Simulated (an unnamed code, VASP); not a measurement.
## WS2 (Tungstenite): VASP beside the unnamed code

Aim: how closely do two programs agree when they are given the same cell, functional and k mesh? The cell is taken from a series of runs on this material, whose earlier steps may have relaxed, scaled, displaced or heated it; both programs get it as it stands.

Main program and level: unnamed code; plane waves, with VASP 6.6.1 beside it; G0W0 gap at LDA.

**1. The starting structure**

The structure is hexagonal, space group P6_3/mmc (No. 194). Conventional cell: a = 3.180 Å, b = 3.180 Å, c = 12.500 Å, α = 90.00°, β = 90.00°, γ = 120.00°. Nearest to W lie 6 S at 2.41 Å. Nearest to S lie 3 W at 2.41 Å. Farther neighbours and most contacts between anions are not listed.

As a file:

```xyz
6
Lattice="3.1800 0.0000 0.0000 -1.5900 2.7540 0.0000 0.0000 0.0000 12.5000" Properties=species:S:1:pos:R:3 pbc="T T T"
W     0.0000    1.8360    3.1250
W     1.5900    0.9180    9.3750
S     0.0000    1.8360    7.8125
S     1.5900    0.9180    1.5625
S     0.0000    1.8360   10.9375
S     1.5900    0.9180    4.6875
```

**2. VASP: G0W0 gap, LDA**

Quasiparticle shifts depend on high empty states and on the cores, so they are the hardest test of two PAW sets.

Lines of VASP's logs that name or quote its potential files are left out.

The run reads the wave functions of an earlier VASP run, which isn't shown here.

INCAR reads:

```
SYSTEM = WS2
PREC = Accurate
ENCUT = 340
ISMEAR = 0
SIGMA = 0.01
LREAL = .FALSE.
GGA = CA
NBANDS = 482
LASPH = .TRUE.
ALGO = EVGW0
NELMGW = 1
ENCUTGW = 150
NOMEGA = 64
PRECFOCK = Fast
NBANDSGW = 34
LWAVE = .FALSE.
LCHARG = .FALSE.
```

POSCAR reads:

```
WS2
1.0
    3.1800000000      0.0000000000      0.0000000000
   -1.5900000000      2.7539607840      0.0000000000
    0.0000000000      0.0000000000     12.5000000000
W S
2 4
Direct
    0.3333333333      0.6666666667      0.2500000000
    0.6666666667      0.3333333333      0.7500000000
    0.3333333333      0.6666666667      0.6250000000
    0.6666666667      0.3333333333      0.1250000000
    0.3333333333      0.6666666667      0.8750000000
    0.6666666667      0.3333333333      0.3750000000
```

KPOINTS reads:

```
Automatic mesh
0
Gamma
3 3 1
0 0 0
```

Potentials, in the order of the species: W_sv_GW and S_GW (LDA family, release 64).

Run with:

```
$ export OMP_NUM_THREADS=6
$ mpirun -np 1 vasp_std
```

Numbers of over 12 decimals in the logs are rounded to 6 here.

The program printed:

```text
[banner, memory and clock lines left out]
running    1 mpi-ranks, on    1 nodes
 distrk:  each k-point on    1 cores,    1 groups
 distr:  one band on    1 cores,    1 groups
 Offloading initialized ...    1 GPUs detected
 POSCAR found type information on POSCAR W S
 POSCAR found :  2 types and       6 ions
|                                                                             |
|           W    W    AA    RRRRR   N    N  II  N    N   GGGG   !!!           |
|           W    W   A  A   R    R  NN   N  II  NN   N  G    G  !!!           |
|           W    W  A    A  R    R  N N  N  II  N N  N  G       !!!           |
|           W WW W  AAAAAA  RRRRR   N  N N  II  N  N N  G  GGG   !            |
|           WW  WW  A    A  R   R   N   NN  II  N   NN  G    G                |
|           W    W  A    A  R    R  N    N  II  N    N   GGGG   !!!           |
|                                                                             |
|     The default for ENCUTGWSOFT is different in this version of VASP.       |
|     please manually set ENCUTGWSOFT =150 in the INCAR file.                 |
|                                                                             |

 LDA part: xc-table for (Slater(with rela. corr.)+CA(PZ))
 , standard interpolation
 found WAVECAR, reading the header
 POSCAR, INCAR and KPOINTS ok, starting setup
 FFT: planning ... GRIDC
 FFT: planning ... GRID_SOFT
 FFT: planning ... GRID
 reading WAVECAR
 the WAVECAR file was read successfully
 initial charge from wavefunction

 The Fermi energy was updated, please check that it is located mid-gap
 values below the HOMO (VB) or above the LUMO (CB) will cause erroneous energies
 E-fermi :   7.8561

 calculate exact exchange contribution
 the WAVEDER file was read successfully
|                                                                             |
|           W    W    AA    RRRRR   N    N  II  N    N   GGGG   !!!           |
|           W    W   A  A   R    R  NN   N  II  NN   N  G    G  !!!           |
|           W    W  A    A  R    R  N N  N  II  N N  N  G       !!!           |
|           W WW W  AAAAAA  RRRRR   N  N N  II  N  N N  G  GGG   !            |
|           WW  WW  A    A  R   R   N   NN  II  N   NN  G    G                |
|           W    W  A    A  R    R  N    N  II  N    N   GGGG   !!!           |
|                                                                             |
|     Automatic setting of frequency mesh for GW failed. Frequency mesh       |
|     properly not suitable for determining QP energies. Consider             |
|     increasing number of kpoints.                                           |
|                                                                             |

energies w=
    0.000    0.000    0.812    0.000    1.622    0.000    2.429    0.000
    3.230    0.000    4.025    0.000    4.812    0.000    5.590    0.000
    6.358    0.000    7.117    0.000    7.865    0.000    8.602    0.000
    9.330    0.000   10.048    0.000   10.757    0.000   11.458    0.000
   12.151    0.000   12.838    0.000   13.520    0.000   14.197    0.000
   14.872    0.000   15.545    0.000   16.218    0.000   16.893    0.000
   17.571    0.000   18.254    0.000   18.943    0.000   19.640    0.000
   20.349    0.000   21.070    0.000   21.806    0.000   22.560    0.000
   23.334    0.000   24.133    0.000   24.958    0.000   25.814    0.000
   26.706    0.000   27.638    0.000   28.616    0.000   29.646    0.000
   30.736    0.000   31.893    0.000   33.129    0.000   34.454    0.000
   35.882    0.000   37.430    0.000   39.118    0.000   40.968    0.000
   43.010    0.000   45.281    0.000   47.825    0.000   50.700    0.000
   53.979    0.000   57.759    0.000   62.166    0.000   67.377    0.000
   73.634    0.000   81.288    0.000   90.863    0.000  103.181    0.000
  119.598    0.000  142.539    0.000  176.797    0.000  233.363    0.000
 responsefunction array rank=     477
 LDA part: xc-table for (Slater(with rela. corr.)+CA(PZ))
 , standard interpolation

 allocating  64 responsefunctions rank=   477
 shmem allocating  64 responsefunctions rank=   477
 response function shared by NCSHMEM nodes    1
 Doing            64  frequencies on each core in blocks of            64
NQ=   1    0.0000    0.0000    0.0000,
|.........|.........|.........|.........|.........|.........|.........|.........
 performed        311000 updates of chi_q(r,r)
 total number of BLAS operations        534.61 Gflops
NQ=   2    0.3333    0.0000    0.0000,
|.........|.........|.........|.........|.........|.........|.........|.........
 performed        819000 updates of chi_q(r,r)
 total number of BLAS operations       1395.22 Gflops
NQ=   3    0.3333    0.3333    0.0000,
|.........|.........|.........|.........|.........|.........|.........|.........
 performed       1196000 updates of chi_q(r,r)
 total number of BLAS operations       2081.97 Gflops
 resolving degeneracies of screened two electron integrals

 calculate QP shifts <psi_nk| G(iteration)W_0 |psi_nk>: iteration 1
 entering main loop
```

From OUTCAR (step 2):

```text
ion  position               nearest neighbor table
   1  0.333  0.667  0.250-   4 2.41   6 2.41   4 2.41   6 2.41   4 2.41   6 2.41
   2  0.667  0.333  0.750-   3 2.41   5 2.41   3 2.41   5 2.41   3 2.41   5 2.41
   3  0.333  0.667  0.625-   2 2.41   2 2.41   2 2.41
   4  0.667  0.333  0.125-   1 2.41   1 2.41   1 2.41
   5  0.333  0.667  0.875-   2 2.41   2 2.41   2 2.41
   6  0.667  0.333  0.375-   1 2.41   1 2.41   1 2.41

  LATTYP: Found a hexagonal cell.
 ALAT       =     3.1800000000
 C/A-ratio  =     3.9308176101

 Subroutine GETGRP returns: Found 24 space group operations
 (whereof 12 operations were pure point group operations)

The static configuration has the point symmetry D_3d.
 The point group associated with its full space group is D_6h.

 Found      3 irreducible k-points:

   k-points           NKPTS =      3   k-points in BZ     NKDIM =      9   number of bands    NBANDS=    482

   dimension x,y,z NGX =    20 NGY =   20 NGZ =   80
   dimension x,y,z NGXF=    40 NGYF=   40 NGZF=  160

   ENCUT  =  340.0 eV  24.99 Ry    5.00 a.u.   4.78  4.78 18.79*2*pi/ulx,y,z

   NELECT =      52.0000    total number of electrons

  energy-cutoff  :      340.00
  volume of cell :      109.47
      direct lattice vectors                 reciprocal lattice vectors
     3.180000000  0.000000000  0.000000000     0.314465409  0.181556688 -0.000000000
    -1.590000000  2.753960784  0.000000000     0.000000000  0.363113377  0.000000000
     0.000000000  0.000000000 12.500000000     0.000000000 -0.000000000  0.080000000

 k-points in reciprocal lattice and weights: Automatic mesh
   0.00000000  0.00000000  0.00000000       0.111
   0.33333333  0.00000000  0.00000000       0.667
   0.33333333  0.33333333  0.00000000       0.222

 E-fermi :   7.8561

 QP shifts <psi_nk| G(iteration)W_0 |psi_nk>: iteration 1
 for sc-GW calculations column KS-energies equals QP-energies in previous step
 and V_xc(KS)=  KS-energies - (<T + V_ion + V_H > + <T+V_H+V_ion>^1  + <V_x>^1)
 k-point   1 :       0.0000    0.0000    0.0000
  band No.  KS-energies  QP-energies   sigma(KS)   V_xc(KS)     V^pw_x(r,r')   Z            occupation Imag(sigma)
    ...
     23       5.0258       4.7498     -15.7718     -15.4079     -17.4765       0.7583       2.0000       0.2170
     24       5.7413       5.2646     -14.4339     -13.8067     -16.4858       0.7600       2.0000       0.2277
     25       6.1229       5.9982     -14.4244     -14.2611     -15.3052       0.7635       2.0000       0.1620
     26       7.2668       7.1781     -15.4996     -15.3829     -16.1071       0.7604       2.0000       0.1182
     27       9.5091      10.1071     -14.3618     -15.1413     -10.0621       0.7672       0.0000      -0.2581
     28       9.5091      10.1071     -14.3618     -15.1413     -10.0621       0.7672       0.0000      -0.2581
     29       9.5157      10.1068     -14.2928     -15.0636      -9.9962       0.7669       0.0000      -0.2577
     30       9.5157      10.1068     -14.2928     -15.0636      -9.9962       0.7669       0.0000      -0.2577
    ...

 k-point   2 :       0.3333    0.0000    0.0000
  band No.  KS-energies  QP-energies   sigma(KS)   V_xc(KS)     V^pw_x(r,r')   Z            occupation Imag(sigma)
    ...
     23       5.0397       4.5733     -14.4919     -13.8729     -16.6753       0.7535       2.0000       0.2546
     24       5.0890       4.7120     -15.0812     -14.5844     -17.0532       0.7588       2.0000       0.2349
     25       5.3112       5.1230     -14.3905     -14.1442     -15.7038       0.7640       2.0000       0.2078
     26       5.5692       5.3935     -14.7157     -14.4856     -15.9681       0.7637       2.0000       0.1953
     27       8.9061       9.4319     -14.0785     -14.7646      -9.8808       0.7662       0.0000      -0.2594
     28       9.1635       9.7804     -15.2365     -16.0492     -10.9526       0.7590       0.0000      -0.2698
     29       9.3036       9.9234     -15.3663     -16.1845     -11.0319       0.7576       0.0000      -0.2786
     30       9.6541      10.2247     -14.7859     -15.5353     -10.3854       0.7616       0.0000      -0.3029
    ...

 k-point   3 :       0.3333    0.3333    0.0000
  band No.  KS-energies  QP-energies   sigma(KS)   V_xc(KS)     V^pw_x(r,r')   Z            occupation Imag(sigma)
    ...
     23       4.4024       3.9361     -14.8610     -14.2380     -17.2624       0.7484       2.0000       0.2931
     24       4.4024       3.9361     -14.8610     -14.2380     -17.2624       0.7484       2.0000       0.2931
     25       6.5721       6.4484     -15.0597     -14.8974     -15.9730       0.7624       2.0000       0.1511
     26       6.7500       6.6411     -15.4224     -15.2795     -16.3009       0.7622       2.0000       0.1445
     27       8.4455       9.0511     -15.2583     -16.0560     -10.9375       0.7591       0.0000      -0.2582
     28       8.4455       9.0511     -15.2583     -16.0560     -10.9375       0.7591       0.0000      -0.2582
     29       9.3419       9.9091     -12.6670     -13.3944      -8.4070       0.7798       0.0000      -0.2533
     30      10.4955      11.1775     -14.1857     -15.0789      -9.4777       0.7637       0.0000      -0.3208
    ...
```

**A fault in the set-up: too few frequencies**

Before these numbers are used, one warning in the log of VASP's run of step 2 needs an answer:

```text
 -----------------------------------------------------------------------------
|                                                                             |
|           W    W    AA    RRRRR   N    N  II  N    N   GGGG   !!!           |
|           W    W   A  A   R    R  NN   N  II  NN   N  G    G  !!!           |
|           W    W  A    A  R    R  N N  N  II  N N  N  G       !!!           |
|           W WW W  AAAAAA  RRRRR   N  N N  II  N  N N  G  GGG   !            |
|           WW  WW  A    A  R   R   N   NN  II  N   NN  G    G                |
|           W    W  A    A  R    R  N    N  II  N    N   GGGG   !!!           |
|                                                                             |
|     Automatic setting of frequency mesh for GW failed. Frequency mesh       |
|     properly not suitable for determining QP energies. Consider             |
|     increasing number of kpoints.                                           |
|                                                                             |
 -----------------------------------------------------------------------------
```

NOMEGA = 64 has to cover frequencies up to 233 eV, and near 10 eV its points are 0.72 eV apart. Its first step, 0.81 eV, is too large beside a starting gap of 1.18 eV. The warning suggests more k points, but the grid itself can be refined on the same mesh. Unless CSHIFT is set, fewer frequencies also mean a wider broadening of the response, and a wide broadening shifts the quasiparticle levels.

The rerun takes more frequencies, sets the end of the grid's dense part (OMEGAMAX), and fixes CSHIFT so that grid and broadening can be tested one at a time. After a fresh ground state and empty bands, the GW step runs with these changes:

```diff
-NBANDS = 482
+NBANDS = 484
-NOMEGA = 64
+NOMEGA = 384
+MAXMEM = 1400
+OMEGAMAX = 30
+CSHIFT = 0.2
```

MAXMEM only caps each rank's memory. NBANDS is rounded up to a multiple of the ranks. Started by `mpirun -np 11 vasp_std`, it gives these band edges in OUTCAR:

```text
 k-point   1 :       0.0000    0.0000    0.0000
  band No.  KS-energies  QP-energies   sigma(KS)   V_xc(KS)     V^pw_x(r,r')   Z            occupation Imag(sigma)
    ...
     26       7.2668       7.2212     -15.4438     -15.3829     -16.1071       0.7490       2.0000       0.0116
    ...
 k-point   3 :       0.3333    0.3333    0.0000
  band No.  KS-energies  QP-energies   sigma(KS)   V_xc(KS)     V^pw_x(r,r')   Z            occupation Imag(sigma)
    ...
     27       8.4455       8.9300     -15.3998     -16.0560     -10.9375       0.7383       0.0000      -0.0447
```

All runs of the test:

| run | NOMEGA | OMEGAMAX (eV) | CSHIFT (eV) | spacing near 10 eV (eV) | grid warning | gap (eV) |
| --- | --- | --- | --- | --- | --- | --- |
| first run | 64 | default | default | 0.72 | yes | 1.873 |
| the same again | 64 | default | default | 0.73 | yes | 1.875 |
| test | 192 | 30 | 0.4 | 0.31 | no | 1.731 |
| test | 192 | 30 | 0.2 | 0.31 | no | 1.717 |
| rerun | 384 | 30 | 0.2 | 0.15 | no | 1.709 |

Doubling the grid from 192 to 384 points moves the gap by 8 meV, and the warning is gone. Halving the broadening from 0.4 to 0.2 eV moves it by 13 meV. The rerun is thus converged in the frequency integration to about 0.02 eV. Differences are taken before rounding. The first run was on 1 × NVIDIA H100 80GB HBM3 (shared with other runs) with 1 MPI rank × 6 threads of AMD EPYC 7R13 (Zen 3), shared host. The new runs used another build of VASP 6.6.1, on 11 MPI ranks of AMD EPYC (Zen 3) in a virtual machine, shared host.

The quasiparticle gap on this mesh is 1.71 eV, not 1.87 eV: the first grid put it 0.16 eV (10 %) too high. The smallest direct gap goes from 2.41 to 2.24 eV. Anything else that rests on VASP's first quasiparticle levels still carries the first grid's error. The reruns keep the bands, response cutoff and k mesh of the first, so they say nothing about convergence in those.

(Part 1 of 2 ends here.)

[Lines on the potential files, build, host, timing and source positions are cut from VASP's logs without a mark.]

[Logs are printed without paths, hosts, clocks, repeated set-up lines and the standing remarks that a program may print on its own settings, such as how far it seeks lower states.]

[Hosts, paths, dates, database ids (printed as entryN), source tags and the programs' standing remarks are cut or masked in the printed files.]
